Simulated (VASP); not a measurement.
# GW on CsSnBr3, part 2 of 4

Aim: the quasiparticle gap of CsSnBr3, and what it costs to get it. The cell has space group Pm-3m, a computed entry that need not be the common form of this compound. The start is a computed cell from the Materials Project.

VASP 6.6.1, plane waves and PAW; the level of theory is named at each step.

So far, gap on the k-mesh (eV): step 2 (empty bands, functional PBE) 0.498.

## Step 3: evGW0

This step: evGW0 on PBE; plane waves and PAW (Cs_sv_GW, Sn_d_GW, Br_GW) (VASP 6.6.1).

The lowest NBANDSGW levels in G are updated for four passes while W stays fixed, so the result depends less on the starting levels.

Input file INCAR:

```
SYSTEM = CsSnBr3
PREC = Accurate
ENCUT = 300
ISMEAR = 0
SIGMA = 0.01
LREAL = .FALSE.
GGA = PE
NBANDS = 752
ALGO = EVGW0
NELMGW = 4
ENCUTGW = 140
NOMEGA = 48
PRECFOCK = Fast
NBANDSGW = 32
LWAVE = .FALSE.
LCHARG = .FALSE.
```

Input file POSCAR:

```
CsSnBr3
1.0
    5.8390056100      0.0000000000      0.0000000000
    0.0000000000      5.8390056100      0.0000000000
    0.0000000000      0.0000000000      5.8390056100
Cs Sn Br
1 1 3
Direct
    0.0000000000      0.0000000000      0.0000000000
    0.5000000000      0.5000000000      0.5000000000
    0.5000000000      0.0000000000      0.5000000000
    0.5000000000      0.5000000000      0.0000000000
    0.0000000000      0.5000000000      0.5000000000
```

Input file KPOINTS:

```
Automatic mesh
0
Gamma
4 4 4
0 0 0
```

Potentials, in the order of the species: Cs_sv_GW, Sn_d_GW and Br_GW (PBE family, release 64).

Command:

```sh
$ mpirun -np 8 vasp_std
```

What it wrote:

```text
[banner, memory and clock lines left out]
running    8 mpi-ranks, on    1 nodes
 distrk:  each k-point on    8 cores,    1 groups
 distr:  one band on    1 cores,    8 groups

 POSCAR found type information on POSCAR CsSnBr
 POSCAR found :  3 types and       5 ions
 [... a notice as in an earlier step ...]

|                                                                             |
|           W    W    AA    RRRRR   N    N  II  N    N   GGGG   !!!           |
|           W    W   A  A   R    R  NN   N  II  NN   N  G    G  !!!           |
|           W    W  A    A  R    R  N N  N  II  N N  N  G       !!!           |
|           W WW W  AAAAAA  RRRRR   N  N N  II  N  N N  G  GGG   !            |
|           WW  WW  A    A  R   R   N   NN  II  N   NN  G    G                |
|           W    W  A    A  R    R  N    N  II  N    N   GGGG   !!!           |
|                                                                             |
|     The default for ENCUTGWSOFT is different in this version of VASP.       |
|     please manually set ENCUTGWSOFT =140 in the INCAR file.                 |
|                                                                             |

 LDA part: xc-table for (Slater+PW92), standard interpolation
 found WAVECAR, reading the header
 POSCAR, INCAR and KPOINTS ok, starting setup
 FFT: planning ... GRIDC
 FFT: planning ... GRID_SOFT
 FFT: planning ... GRID
 reading WAVECAR
 the WAVECAR file was read successfully
 initial charge from wavefunction
 available memory per node:    127.70 GB, setting MAXMEM to    130759

 The Fermi energy was updated, please check that it is located mid-gap
 values below the HOMO (VB) or above the LUMO (CB) will cause erroneous energies
 E-fermi :   2.4027

 calculate exact exchange contribution
 the WAVEDER file was read successfully
|                                                                             |
|           W    W    AA    RRRRR   N    N  II  N    N   GGGG   !!!           |
|           W    W   A  A   R    R  NN   N  II  NN   N  G    G  !!!           |
|           W    W  A    A  R    R  N N  N  II  N N  N  G       !!!           |
|           W WW W  AAAAAA  RRRRR   N  N N  II  N  N N  G  GGG   !            |
|           WW  WW  A    A  R   R   N   NN  II  N   NN  G    G                |
|           W    W  A    A  R    R  N    N  II  N    N   GGGG   !!!           |
|                                                                             |
|     Automatic setting of frequency mesh for GW failed. Frequency mesh       |
|     properly not suitable for determining QP energies. Consider             |
|     increasing number of kpoints.                                           |
|                                                                             |

energies w=
    0.000    0.000    0.336    0.000    0.672    0.000    1.004    0.000
    1.332    0.000    1.656    0.000    1.974    0.000    2.286    0.000
    2.593    0.000    2.894    0.000    3.189    0.000    3.479    0.000
    3.766    0.000    4.049    0.000    4.330    0.000    4.609    0.000
    4.888    0.000    5.168    0.000    5.451    0.000    5.737    0.000
    6.028    0.000    6.326    0.000    6.633    0.000    6.950    0.000
    7.280    0.000    7.627    0.000    7.992    0.000    8.380    0.000
    8.796    0.000    9.244    0.000    9.732    0.000   10.267    0.000
   10.859    0.000   11.522    0.000   12.273    0.000   13.132    0.000
   14.131    0.000   15.310    0.000   16.726    0.000   18.462    0.000
   20.644    0.000   23.471    0.000   27.280    0.000   32.681    0.000
   40.919    0.000   54.980    0.000   84.267    0.000  181.933    0.000
 responsefunction array rank=     768
 LDA part: xc-table for (Slater+PW92), standard interpolation

 min. memory requirement per mpi rank    995.5 MB, per node   7964.4 MB

 allocating   6 responsefunctions rank=   768
 shmem allocating  48 responsefunctions rank=   768
 response function shared by NCSHMEM nodes    1
 Doing            6  frequencies on each core in blocks of           48
NQ=   1    0.0000    0.0000    0.0000,
|.........|.........|.........|.........|.........|.........|.........|.........
 performed       2536000 updates of chi_q(r,r)
 total number of BLAS operations      11083.90 Gflops
NQ=   2    0.2500    0.0000    0.0000,
|.........|.........|.........|.........|.........|.........|.........|.........
 performed       6613000 updates of chi_q(r,r)
 total number of BLAS operations      29479.61 Gflops
NQ=   3    0.5000    0.0000    0.0000,
|.........|.........|.........|.........|.........|.........|.........|.........
 performed       9871000 updates of chi_q(r,r)
 total number of BLAS operations      44380.14 Gflops
NQ=   4    0.2500    0.2500    0.0000,
|.........|.........|.........|.........|.........|.........|.........|.........
 performed      14621000 updates of chi_q(r,r)
 total number of BLAS operations      66217.47 Gflops
NQ=   5    0.5000    0.2500    0.0000,
|.........|.........|.........|.........|.........|.........|.........|.........
 performed      19371000 updates of chi_q(r,r)
 total number of BLAS operations      87029.99 Gflops
NQ=   6    0.5000    0.5000    0.0000,
|.........|.........|.........|.........|.........|.........|.........|.........
 performed      22581000 updates of chi_q(r,r)
 total number of BLAS operations     102180.22 Gflops
NQ=   7    0.2500    0.2500    0.2500,
|.........|.........|.........|.........|.........|.........|.........|.........
 performed      26369000 updates of chi_q(r,r)
 total number of BLAS operations     119273.00 Gflops
NQ=   8    0.5000    0.2500    0.2500,
|.........|.........|.........|.........|.........|.........|.........|.........
 performed      30831000 updates of chi_q(r,r)
 total number of BLAS operations     139245.42 Gflops
NQ=   9    0.5000    0.5000    0.2500,
|.........|.........|.........|.........|.........|.........|.........|.........
 performed      34811000 updates of chi_q(r,r)
 total number of BLAS operations     156684.50 Gflops
NQ=  10    0.5000    0.5000    0.5000,
|.........|.........|.........|.........|.........|.........|.........|.........
 performed      37347000 updates of chi_q(r,r)
 total number of BLAS operations     167205.79 Gflops
 resolving degeneracies of screened two electron integrals

 calculate QP shifts <psi_nk| G(iteration)W_0 |psi_nk>: iteration 1
 allocating   6 responsefunctions rank=   768
 shmem allocating  48 responsefunctions rank=   768
 response function shared by NCSHMEM nodes    1
 Doing            6  frequencies on each core in blocks of           48
NQ=   1    0.0000    0.0000    0.0000,
|.........|.........|.........|.........|.........|.........|.........|.........
 performed       2536000 updates of chi_q(r,r)
 total number of BLAS operations      11083.90 Gflops
NQ=   2    0.2500    0.0000    0.0000,
|.........|.........|.........|.........|.........|.........|.........|.........
 performed       6613000 updates of chi_q(r,r)
 total number of BLAS operations      29479.61 Gflops
NQ=   3    0.5000    0.0000    0.0000,
|.........|.........|.........|.........|.........|.........|.........|.........
 performed       9871000 updates of chi_q(r,r)
 total number of BLAS operations      44380.14 Gflops
NQ=   4    0.2500    0.2500    0.0000,
|.........|.........|.........|.........|.........|.........|.........|.........
 performed      14621000 updates of chi_q(r,r)
 total number of BLAS operations      66217.47 Gflops
NQ=   5    0.5000    0.2500    0.0000,
|.........|.........|.........|.........|.........|.........|.........|.........
 performed      19371000 updates of chi_q(r,r)
 total number of BLAS operations      87029.99 Gflops
NQ=   6    0.5000    0.5000    0.0000,
|.........|.........|.........|.........|.........|.........|.........|.........
 performed      22581000 updates of chi_q(r,r)
 total number of BLAS operations     102180.22 Gflops
NQ=   7    0.2500    0.2500    0.2500,
|.........|.........|.........|.........|.........|.........|.........|.........
 performed      26369000 updates of chi_q(r,r)
 total number of BLAS operations     119273.00 Gflops
NQ=   8    0.5000    0.2500    0.2500,
|.........|.........|.........|.........|.........|.........|.........|.........
 performed      30831000 updates of chi_q(r,r)
 total number of BLAS operations     139245.42 Gflops
NQ=   9    0.5000    0.5000    0.2500,
|.........|.........|.........|.........|.........|.........|.........|.........
 performed      34811000 updates of chi_q(r,r)
 total number of BLAS operations     156684.50 Gflops
NQ=  10    0.5000    0.5000    0.5000,
|.........|.........|.........|.........|.........|.........|.........|.........
 performed      37347000 updates of chi_q(r,r)
 total number of BLAS operations     167205.79 Gflops
 resolving degeneracies of screened two electron integrals

 calculate QP shifts <psi_nk| G(iteration)W_0 |psi_nk>: iteration 2
 allocating   6 responsefunctions rank=   768
 shmem allocating  48 responsefunctions rank=   768
 response function shared by NCSHMEM nodes    1
 Doing            6  frequencies on each core in blocks of           48
NQ=   1    0.0000    0.0000    0.0000,
|.........|.........|.........|.........|.........|.........|.........|.........
 performed       2536000 updates of chi_q(r,r)
 total number of BLAS operations      11083.90 Gflops
NQ=   2    0.2500    0.0000    0.0000,
|.........|.........|.........|.........|.........|.........|.........|.........
 performed       6613000 updates of chi_q(r,r)
 total number of BLAS operations      29479.61 Gflops
NQ=   3    0.5000    0.0000    0.0000,
|.........|.........|.........|.........|.........|.........|.........|.........
 performed       9871000 updates of chi_q(r,r)
 total number of BLAS operations      44380.14 Gflops
NQ=   4    0.2500    0.2500    0.0000,
|.........|.........|.........|.........|.........|.........|.........|.........
 performed      14621000 updates of chi_q(r,r)
 total number of BLAS operations      66217.47 Gflops
NQ=   5    0.5000    0.2500    0.0000,
|.........|.........|.........|.........|.........|.........|.........|.........
 performed      19371000 updates of chi_q(r,r)
 total number of BLAS operations      87029.99 Gflops
NQ=   6    0.5000    0.5000    0.0000,
|.........|.........|.........|.........|.........|.........|.........|.........
 performed      22581000 updates of chi_q(r,r)
 total number of BLAS operations     102180.22 Gflops
NQ=   7    0.2500    0.2500    0.2500,
|.........|.........|.........|.........|.........|.........|.........|.........
 performed      26369000 updates of chi_q(r,r)
 total number of BLAS operations     119273.00 Gflops
NQ=   8    0.5000    0.2500    0.2500,
|.........|.........|.........|.........|.........|.........|.........|.........
 performed      30831000 updates of chi_q(r,r)
 total number of BLAS operations     139245.42 Gflops
NQ=   9    0.5000    0.5000    0.2500,
|.........|.........|.........|.........|.........|.........|.........|.........
 performed      34811000 updates of chi_q(r,r)
 total number of BLAS operations     156684.50 Gflops
NQ=  10    0.5000    0.5000    0.5000,
|.........|.........|.........|.........|.........|.........|.........|.........
 performed      37347000 updates of chi_q(r,r)
 total number of BLAS operations     167205.79 Gflops
 resolving degeneracies of screened two electron integrals

 calculate QP shifts <psi_nk| G(iteration)W_0 |psi_nk>: iteration 3
 allocating   6 responsefunctions rank=   768
 shmem allocating  48 responsefunctions rank=   768
 response function shared by NCSHMEM nodes    1
 Doing            6  frequencies on each core in blocks of           48
NQ=   1    0.0000    0.0000    0.0000,
|.........|.........|.........|.........|.........|.........|.........|.........
 performed       2536000 updates of chi_q(r,r)
 total number of BLAS operations      11083.90 Gflops
NQ=   2    0.2500    0.0000    0.0000,
|.........|.........|.........|.........|.........|.........|.........|.........
 performed       6613000 updates of chi_q(r,r)
 total number of BLAS operations      29479.61 Gflops
NQ=   3    0.5000    0.0000    0.0000,
|.........|.........|.........|.........|.........|.........|.........|.........
 performed       9871000 updates of chi_q(r,r)
 total number of BLAS operations      44380.14 Gflops
NQ=   4    0.2500    0.2500    0.0000,
|.........|.........|.........|.........|.........|.........|.........|.........
 performed      14621000 updates of chi_q(r,r)
 total number of BLAS operations      66217.47 Gflops
NQ=   5    0.5000    0.2500    0.0000,
|.........|.........|.........|.........|.........|.........|.........|.........
 performed      19371000 updates of chi_q(r,r)
 total number of BLAS operations      87029.99 Gflops
NQ=   6    0.5000    0.5000    0.0000,
|.........|.........|.........|.........|.........|.........|.........|.........
 performed      22581000 updates of chi_q(r,r)
 total number of BLAS operations     102180.22 Gflops
NQ=   7    0.2500    0.2500    0.2500,
|.........|.........|.........|.........|.........|.........|.........|.........
 performed      26369000 updates of chi_q(r,r)
 total number of BLAS operations     119273.00 Gflops
NQ=   8    0.5000    0.2500    0.2500,
|.........|.........|.........|.........|.........|.........|.........|.........
 performed      30831000 updates of chi_q(r,r)
 total number of BLAS operations     139245.42 Gflops
NQ=   9    0.5000    0.5000    0.2500,
|.........|.........|.........|.........|.........|.........|.........|.........
 performed      34811000 updates of chi_q(r,r)
 total number of BLAS operations     156684.50 Gflops
NQ=  10    0.5000    0.5000    0.5000,
|.........|.........|.........|.........|.........|.........|.........|.........
 performed      37347000 updates of chi_q(r,r)
 total number of BLAS operations     167205.79 Gflops
 resolving degeneracies of screened two electron integrals

 calculate QP shifts <psi_nk| G(iteration)W_0 |psi_nk>: iteration 4
 entering main loop
```

Wall time 55 min (8 MPI ranks of Intel Xeon 6975P-C (Granite Rapids), shared host); peak memory 8.3 GiB.

## A fault in the set-up: too few frequencies

One thing was left open. The log of the run of step 3 says:

```text
 -----------------------------------------------------------------------------
|                                                                             |
|           W    W    AA    RRRRR   N    N  II  N    N   GGGG   !!!           |
|           W    W   A  A   R    R  NN   N  II  NN   N  G    G  !!!           |
|           W    W  A    A  R    R  N N  N  II  N N  N  G       !!!           |
|           W WW W  AAAAAA  RRRRR   N  N N  II  N  N N  G  GGG   !            |
|           WW  WW  A    A  R   R   N   NN  II  N   NN  G    G                |
|           W    W  A    A  R    R  N    N  II  N    N   GGGG   !!!           |
|                                                                             |
|     Automatic setting of frequency mesh for GW failed. Frequency mesh       |
|     properly not suitable for determining QP energies. Consider             |
|     increasing number of kpoints.                                           |
|                                                                             |
 -----------------------------------------------------------------------------
```

The input set NOMEGA = 48 and nothing else about the grid, which reaches 182 eV with a spacing of 0.54 eV near 10 eV. Its first step, 0.34 eV, is too large beside a starting gap of 0.50 eV. The warning suggests more k points, but the grid itself can be refined on the same mesh. Unless CSHIFT is set, fewer frequencies also mean a wider broadening of the response, and a wide broadening shifts the quasiparticle levels.

The cure is more frequencies, with the end of the grid's dense part (OMEGAMAX) set by hand. CSHIFT is fixed as well, or the broadening would change with every grid. After a fresh ground state and empty bands, the GW step runs with these changes:

```diff
-NOMEGA = 48
+NOMEGA = 384
+MAXMEM = 1400
+OMEGAMAX = 30
+CSHIFT = 0.2
```

MAXMEM only caps each rank's memory. One finer run alone wouldn't show convergence, so it is part of a series:

| run | NOMEGA | OMEGAMAX (eV) | CSHIFT (eV) | spacing near 10 eV (eV) | grid warning | gap (eV) | wall time |
| --- | --- | --- | --- | --- | --- | --- | --- |
| first run | 48 | default | default | 0.54 | yes | 1.360 | 55 min |
| the same again | 48 | default | default | 0.54 | yes | 1.360 | 62 min |
| test | 192 | 30 | 0.4 | 0.17 | no | 1.335 | 82 min |
| test | 192 | 30 | 0.2 | 0.17 | no | 1.278 | 70 min |
| rerun | 384 | 30 | 0.2 | 0.15 | no | 1.276 | 84 min |
| test | 384 | 30 | 0.1 | 0.15 | no | 1.251 | 1.6 h |

Doubling the grid from 192 to 384 points moves the gap by 2 meV, and the warning is gone. By the logs the larger grid is hardly any finer near 10 eV, so it doesn't test the spacing there. Halving the broadening from 0.4 to 0.2 eV moves it by 58 meV, and halving it again by 25 meV. Apart from that spacing, the rerun is converged in the frequency integration to about 0.06 eV. Differences are taken before rounding. The first run was on 8 MPI ranks of Intel Xeon 6975P-C (Granite Rapids), shared host. The new runs used another build of VASP 6.6.1, on 16 MPI ranks of AMD EPYC (Zen 4) in a virtual machine, shared host.

The quasiparticle gap on this mesh is 1.28 eV, not 1.36 eV: the first grid put it 0.08 eV (7 %) too high. The GW correction to the starting gap is +0.78 eV in place of +0.86 eV. Any other number above that rests on the quasiparticle levels is still that of the coarse grid. The reruns keep the bands, response cutoff and k mesh of the first, so they say nothing about convergence in those.

[end of part 2 of 4]

[Lines on the potential files, build, host, timing and source positions are cut from VASP's logs without a mark.]

[Logs are printed without paths, hosts, clocks, repeated set-up lines and the standing remarks that a program may print on its own settings, such as how far it seeks lower states.]

[Hosts, paths, dates, database ids (printed as entryN), source tags and the programs' standing remarks are cut or masked in the printed files.]

[Pressures printed for these runs are not shown converged in the cutoff: they can be off by several GPa and have the wrong sign.]

[In band tables of VASP the shares of atoms and orbitals are scaled to a sum of 1 inside the atoms' spheres.]
